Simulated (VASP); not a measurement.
A run of VASP 6.6.1 is set up as follows.

File INCAR:

```
SYSTEM = InTe4
  PREC = Accurate
  ENCUT = 600
  EDIFF = 1E-6
  ISMEAR = 0
  SIGMA = 0.1
  LREAL = .False.
  LASPH = .True.
  NELM = 80
  ALGO = Normal
  ISIF = 3
  LWAVE = .False.
  LCHARG = .False.
  GGA = PE
  IBRION = 2
  NSW = 90
  EDIFFG = -0.04
```

KPOINTS

```
regular mesh
0
Gamma
  4 4 2
  0 0 0
```

File POSCAR:

```
InTe4
1.0
    4.3819805500      0.0000000000      0.0000000000
    0.0000000000      4.3819805500      0.0000000000
    0.0000000000      0.0000000000      8.8531901500
In Te
1 4
Direct
    0.5000000000      0.5000000000      0.5000000000
    0.5000000000      0.5000000000      0.8671892100
    0.5000000000      0.5000000000      0.1328107900
    0.0000000000      0.0000000000      0.1503115300
    0.0000000000      0.0000000000      0.8496884700
```

Potentials or basis: VASP PAW PBE potentials, release 64 (In_d, Te).

Launch:

```bash
$ cat potpaw_PBE.64/In_d/POTCAR potpaw_PBE.64/Te/POTCAR > POTCAR
$ mpirun -np 1 vasp_std > vasp.out
```

Question: Predict the space group after relaxing (to 0.1 Å).

Answer: P4/mmm (No. 123).

Question: Estimate the relaxed volume.

Answer: 36.47 Å³/atom.

Question: Predict the relaxed cell.

Answer: a = 4.405 Å, b = 4.405 Å, c = 9.397 Å, α = 90.00°, β = 90.00°, γ = 90.00°.

Final structure:
```
In Te
1.0
     4.40537    0.00000    0.00000
     0.00000    4.40537    0.00000
     0.00000    0.00000    9.39712
In Te
1 4
Direct
  0.50000 0.50000 0.50000
  0.50000 0.50000 0.82098
  0.50000 0.50000 0.17902
  0.00000 0.00000 0.22352
  0.00000 0.00000 0.77648
```

Caveat: the highest band isn't always empty, so the run may have too few bands.

Cost: the PBE cell relaxation behind this (5 atoms in its input) took 38 min (wall time) on one MPI rank of Intel Xeon 8259CL. The host was shared, so the time is rough.

A second look at the settings:

The output of the VASP run above holds a warning:

```
Your highest band is occupied at some k-points! Unless you are
performing a calculation for an insulator or semiconductor, without
unoccupied bands, you have included TOO FEW BANDS!! Please increase
the parameter NBANDS in file INCAR to ensure that the highest band
is unoccupied at all k-points. It is always recommended to include
a few unoccupied bands to accelerate the convergence of
molecular-dynamics runs (even for insulators or semiconductors),
since the presence of unoccupied bands improves wavefunction
prediction and helps to suppress 'band-crossings'.
```

With 22 bands the highest one wasn't always empty. A run without an empty band can't tell whether further states should be occupied, and if they should, its results are off.

The run was repeated with this line in the INCAR, all else as before:

```
NBANDS = 31
```

The warning no longer appears.

|  | first run | second run |
| --- | --- | --- |
| relaxed volume per atom (Å³) | 36.47 | 36.54 |
| relaxed length of the first cell vector (Å) | 4.405 | 4.408 |
| relaxed length of the third cell vector (Å) | 9.397 | 9.405 |

Here the values hardly move, which could only be known by checking.

Both runs used VASP 6.6.1, the later one in a build with local bug fixes. The second took 11 min on one core of an Intel Xeon 6975P-C, on a shared host.
